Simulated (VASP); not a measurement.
# CdS (I-4m2) in VASP: settings compared, part 2 of 3

VASP 6.6.1.

## (3) Dielectric tensor, r2SCAN (epitaxial xy strain -3.0%)

Contents of INCAR:

```
PREC = Accurate ; ENCUT = 520
EDIFF = 1E-8 ; ISMEAR = 0
SIGMA = 0.01 ; LREAL = F
LASPH = T ; NELM = 100
ALGO = Normal ; ISIF = 2
LWAVE = F ; LCHARG = F
METAGGA = R2SCAN ; LMIXTAU = T
LCALCEPS = T
```

Contents of KPOINTS:

```
regular mesh
0
Gamma
  6 6 6
```

Contents of POSCAR:

```
CdS
1.0
    0.0000000000      2.8510383978      3.0637898083
    2.8510383978      0.0000000000      3.0637898083
    2.8510383978      2.8510383978      0.0000000000
Cd S
1 1
Direct
    0.0000000000      0.0000000000      0.0000000000
    0.2500000000      0.2500000000      0.2500000000
```

Potentials or basis: VASP PAW PBE potentials, release 64 (Cd, S).

Command:

```
$ cat potpaw_PBE.64/Cd/POTCAR potpaw_PBE.64/S/POTCAR > POTCAR
$ mpirun -np 1 vasp_std > vasp.out
```

OUTCAR:

```text
PREC = Accurate
   ENCUT = 520
   EDIFF = 1E-8
   ISMEAR = 0
   LREAL = F
   LASPH = T
   NELM = 100
   ISIF = 2
   METAGGA = R2SCAN

 ion  position               nearest neighbor table
   1  0.000  0.000  0.000-   2 2.53   2 2.53   2 2.53   2 2.53
   2  0.250  0.250  0.250-   1 2.53   1 2.53   1 2.53   1 2.53

  LATTYP: Found a body centered tetragonal cell.
 ALAT       =     4.0319771690
 C/A-ratio  =     1.5197456136

  Lattice vectors:

 A1 = (  -2.8510383978,   0.0000000000,   3.0637898083)
 A2 = (   2.8510383978,   0.0000000000,   3.0637898083)
 A3 = (   0.0000000000,   2.8510383978,  -3.0637898083)

Analysis of symmetry for initial positions (statically):
=====================================================================
 Subroutine PRICEL returns:
 Original cell was already a primitive cell.

 Routine SETGRP: Setting up the symmetry group for a
 body centered tetragonal supercell.

 Subroutine GETGRP returns: Found  8 space group operations
 (whereof  8 operations were pure point group operations)
 out of a pool of 16 trial point group operations.

The static configuration has the point symmetry D_2d.

Analysis of symmetry for dynamics (positions and initial velocities):
=====================================================================
 Subroutine PRICEL returns:
 Original cell was already a primitive cell.

 Routine SETGRP: Setting up the symmetry group for a
 body centered tetragonal supercell.

 Subroutine GETGRP returns: Found  8 space group operations
 (whereof  8 operations were pure point group operations)
 out of a pool of 16 trial point group operations.

The dynamic configuration has the point symmetry D_2d.

 Subroutine INISYM returns: Found  8 space group operations
 (whereof  8 operations are pure point group operations),
 and found     1 'primitive' translations

----------------------------------------------------------------------------------------

                                     Primitive cell

  volume of cell :      49.8075

  direct lattice vectors                    reciprocal lattice vectors
     0.000000000  2.851038398  3.063789808    -0.175374699  0.175374699  0.163196574
     2.851038398  0.000000000  3.063789808     0.175374699 -0.175374699  0.163196574
     2.851038398  2.851038398  0.000000000     0.175374699  0.175374699 -0.163196574

  length of vectors
     4.185119823  4.185119823  4.031977169     0.296893401  0.296893401  0.296893401

  position of ions in fractional coordinates (direct lattice)
     0.000000000  0.000000000  0.000000000
     0.250000000  0.250000000  0.250000000

  ion indices of the primitive-cell ions
   primitive index   ion index
                 1           1
                 2           2

----------------------------------------------------------------------------------------

 KPOINTS: regular mesh

Automatic generation of k-mesh.
[... 83 lines left out ...]
   IALGO  =     38    algorithm
   IMIX   =      4    mixing-type and parameters
     AMIX     =   0.40;   BMIX     =  1.00
     AMIX_MAG =   1.60;   BMIX_MAG =  1.00
  volume/ion in A,a.u.               =      24.90       168.06
  Fermi-wavevector in a.u.,A,eV,Ry     =   1.166095  2.203600 18.500900  1.359778
  Thomas-Fermi vector in A             =   2.302613
   LORBIT       =      0    0 simple, 1 ext, 2 COOP (PROOUT), +10 PAW based schemes
   METAGGA = R2SCAN    functional components
   LHFCALC =     F    Hartree Fock is set to
   AEXX    =    0.0000 exact exchange contribution
   IVDW    =     0    specifies the selected vdW correction
   LEPSILON=     F    determine dielectric tensor
   LRPA    =     F    only Hartree local field effects (RPA)
   LRPA       =     F
 non-spin polarized calculation
 Gauss-broadening in eV      SIGMA  =   0.01
  energy-cutoff  :      520.00
  volume of cell :       49.81
 maximum number of plane-waves:      1356
   NGX = 15   NGY = 15   NGZ = 15

 number of electron      18.0000003 magnetization

 Free energy of the ion-electron system (eV)
  ---------------------------------------------------
  ext. energy  EPLUGINS =         0.00000000
  ---------------------------------------------------
  free energy    TOTEN  =       -29.66842302 eV

  energy without entropy =      -29.66842302  energy(sigma->0) =      -29.66842302

 E-fermi :   1.1351     XC(G=0):  -9.7176

 val. band max:        1.0930806027   @ k =   0.0000   0.0000   0.0000
 cond. band min:   10000.0000000000   @ k =   0.0000   0.0000   0.0000
 fundamental gap:   9998.9069193973
 Fermi energy:         1.1350580516

 k-point     1 :       0.0000    0.0000    0.0000
  band No.  band energies     occupation
      1     -11.8231      2.00000
      2      -6.9656      2.00000
      3      -6.9164      2.00000
      4      -6.9154      2.00000
      5      -6.4444      2.00000
      6      -6.4211      2.00000
      7       0.8422      2.00000
      8       1.0925      2.00000
      9       1.0931      2.00000
     10   10000.0000      0.00000
     11   10000.0000      0.00000
     12   10000.0000      0.00000
     13   10000.0000      0.00000
[... 354 lines left out ...]
  band No.  band energies     occupation
      1     -11.2835      2.00000
      2      -6.7245      2.00000
      3      -6.6392      2.00000
      4      -6.5693      2.00000
      5      -6.3664      2.00000
      6      -5.9651      2.00000
      7      -2.6693      2.00000
      8      -1.1520      2.00000
      9      -0.6977      2.00000
     10   10000.0000      0.00000
     11   10000.0000      0.00000
     12   10000.0000      0.00000
     13   10000.0000      0.00000

 [... further k-points ...]

------------------------ aborting loop because EDIFF is reached ----------------------------------------

            Ionic dipole moment: p[ion]=(     8.55312     8.55312     9.19137 ) |e| Angst

 Total electronic dipole moment: p[elc]=(     0.00614     0.00614     0.01916 ) |e| Angst

 MACROSCOPIC STATIC DIELECTRIC TENSOR (including local field effects)
 ------------------------------------------------------
           5.334572     0.000000     0.000000
           0.000000     5.334572     0.000000
           0.000000     0.000000     5.565970
 ------------------------------------------------------

 PIEZOELECTRIC TENSOR (including local field effects) (e Angst)
          XX          YY          ZZ          XY          YZ          ZX
  --------------------------------------------------------------------------------
  x     0.00000     0.00000     0.00000     0.00000    -1.92195     0.00000
  y     0.00000     0.00000     0.00000     0.00000    -0.00000    -1.92195
  z     0.00000     0.00000     0.00000    -1.73787     0.00000     0.00000

 PIEZOELECTRIC TENSOR (including local field effects) (C/m^2)
          XX          YY          ZZ          XY          YZ          ZX
  --------------------------------------------------------------------------------
  x     0.00000     0.00000     0.00000     0.00000    -0.61824     0.00000
  y     0.00000     0.00000     0.00000     0.00000    -0.00000    -0.61824
  z     0.00000     0.00000     0.00000    -0.55903     0.00000     0.00000

 BORN EFFECTIVE CHARGES (including local field effects) (in |e|, cummulative output)
 ---------------------------------------------------------------------------------
 ion    1
    1     2.12702     0.00000     0.00000
    2     0.00000     2.12702     0.00000
    3     0.00000     0.00000     2.27385
 ion    2
    1    -2.12702     0.00000    -0.00000
    2     0.00000    -2.12702    -0.00000
    3     0.00000     0.00000    -2.27385

  FORCE on cell =-STRESS in cart. coord.  units (eV):
  Direction    XX          YY          ZZ          XY          YZ          ZX
  --------------------------------------------------------------------------------------
  -------------------------------------------------------------------------------------
  Total        0.5851987      0.5851987      0.1234999      0.0000000     -0.0000000      0.0000000
  in kB       18.8243011     18.8243011      3.9726655      0.0000000     -0.0000000      0.0000000
  external PRESSURE =      13.8737559 kB  Pullay stress =       0.0000000 kB

 VOLUME and BASIS-vectors are now :
 -----------------------------------------------------------------------------
  energy-cutoff  :      520.00
  volume of cell :       49.81
      direct lattice vectors                 reciprocal lattice vectors
     0.000000000  2.851038398  3.063789808    -0.175374699  0.175374699  0.163196574
     2.851038398  0.000000000  3.063789808     0.175374699 -0.175374699  0.163196574
     2.851038398  2.851038398  0.000000000     0.175374699  0.175374699 -0.163196574

 POSITION                                       TOTAL-FORCE (eV/Angst)
 -----------------------------------------------------------------------------------
      0.00000      0.00000      0.00000         0.000000      0.000000      0.000000
      1.42552      1.42552      1.53189        -0.000000     -0.000000     -0.000000
 -----------------------------------------------------------------------------------
    total drift:                               -0.000025     -0.000025     -0.000052

  FREE ENERGIE OF THE ION-ELECTRON SYSTEM (eV)
  ---------------------------------------------------
  free  energy   TOTEN  =       -29.6684230152 eV

  energy  without entropy=      -29.6684230152  energy(sigma->0) =      -29.66842302
```

OSZICAR:

```text
N       E                     dE             d eps       ncg     rms          rms(c)
DAV:   1     0.842299262635E+02    0.84230E+02   -0.93739E+03   796   0.129E+03
DAV:   2    -0.298871156737E+02   -0.11412E+03   -0.10933E+03   900   0.300E+02
[... 13 lines left out ...]
DMP:  10    -0.296684228547E+02   -0.10737E-06   -0.98135E-07   884   0.185E-06   0.115E-06
DMP:  11    -0.296684229238E+02   -0.69057E-07   -0.64131E-07   884   0.109E-06   0.986E-07
DMP:  12    -0.296684229702E+02   -0.46399E-07   -0.36020E-07   884   0.535E-07   0.703E-07
DMP:  13    -0.296684229956E+02   -0.25396E-07   -0.18109E-07   884   0.262E-07   0.366E-07
DMP:  14    -0.296684230084E+02   -0.12802E-07   -0.94230E-08   884   0.141E-07   0.182E-07
DMP:  15    -0.296684230152E+02   -0.67982E-08   -0.50516E-08   884   0.751E-08   0.985E-08
   1 F= -.29668423E+02 E0= -.29668423E+02  d E =-.949385E-12
```

stdout:

```text
POSCAR found type information on POSCAR CdS
 POSCAR found :  2 types and       2 ions
 scaLAPACK will be used
 -----------------------------------------------------------------------------
|                                                                             |
[... 110 lines left out ...]
 p_tot=(  0.856E+01  0.857E+01  0.920E+01 )
dp_tot=(  0.726E-05  0.119E-01  0.746E-05 )  diag[e(oo)]=(    ---    5.31954    ---   )
 p_tot=(  0.856E+01  0.857E+01  0.920E+01 )
dp_tot=(  0.720E-05  0.119E-01  0.744E-05 )  diag[e(oo)]=(    ---    5.32855    ---   )
 p_tot=(  0.856E+01  0.857E+01  0.920E+01 )
dp_tot=(  0.711E-05  0.119E-01  0.742E-05 )  diag[e(oo)]=(    ---    5.33209    ---   )
 p_tot=(  0.856E+01  0.857E+01  0.920E+01 )
dp_tot=(  0.706E-05  0.119E-01  0.740E-05 )  diag[ [...]
```

It took 26 min on 1 thread of Intel Xeon Platinum 8375C at 2.90GHz (Ice Lake), shared host; peak memory 0.43 GiB.

Results:

* Band gap on the k mesh: 1.49 eV
* Electronic dielectric tensor (diagonal): 5.33, 5.33, 5.57
* Born charges (mean of the diagonal): Cd +2.18; S -2.18 e

Electronic dielectric tensor:
```
5.33 0.00 0.00
0.00 5.33 0.00
0.00 0.00 5.57
```

Born effective charge tensors (e):
atom 1, Cd
```
2.13 0.00 0.00
0.00 2.13 0.00
0.00 0.00 2.27
```
atom 2, S
```
-2.13  0.00  0.00
 0.00 -2.13  0.00
 0.00  0.00 -2.27
```

Dipole moments of the cell (e·Å, modulo the quantum; the electronic one includes what the last applied field induces): ionic 8.553, 8.553, 9.191; electronic 0.006, 0.006, 0.019

Caveat: the cell differs from its parent crystal (epitaxial xy strain -3.0%); the structure was generated, so it needn't be the stable form of CdS; the PAW data sets were made with another functional, which shifts forces and pressure a little.

(Part 2 of 3 ends here.)

Where the log of VASP gives a gap of about 10000 eV, its empty bands hold a placeholder energy. The results here don't use that gap.

A second look at the settings:

There is a warning in the output of the VASP run above:

```
One or more components of EFIELD_PEAD are too large for comfort. In
all probability, you are too near to the onset of Zener tunneling.
Possible SOLUTIONS:
) Choose a smaller electric field.
) Use a less dense grid of k-points.
```

The finite field is too strong for this gap and k mesh. Near the onset of Zener tunnelling the polarised state is no longer stable, and the response needn't be linear. A weaker field also needs a tight EDIFF, as the signal shrinks with it.

The run was repeated with this line in the INCAR, and nothing else changed:

```
EFIELD_PEAD = 0.002 0.002 0.002
```

The warning no longer appears.

|  | first run | second run |
| --- | --- | --- |
| electronic dielectric constant, mean of the diagonal | 5.41 | 5.40 |
| largest Born charge in size, mean of the diagonal (e) | 2.18 | 2.27 |

With the change the largest Born charge rises by 0.09 e. The weaker field's signal is nearer the noise of the electronic convergence, so the difference is a guide to the uncertainty rather than a correction.

Both runs used VASP 6.6.1, the later one in a build with local bug fixes that don't change this comparison. The second took 21 min on one core of an Intel Xeon Platinum 8375C, on a shared host.
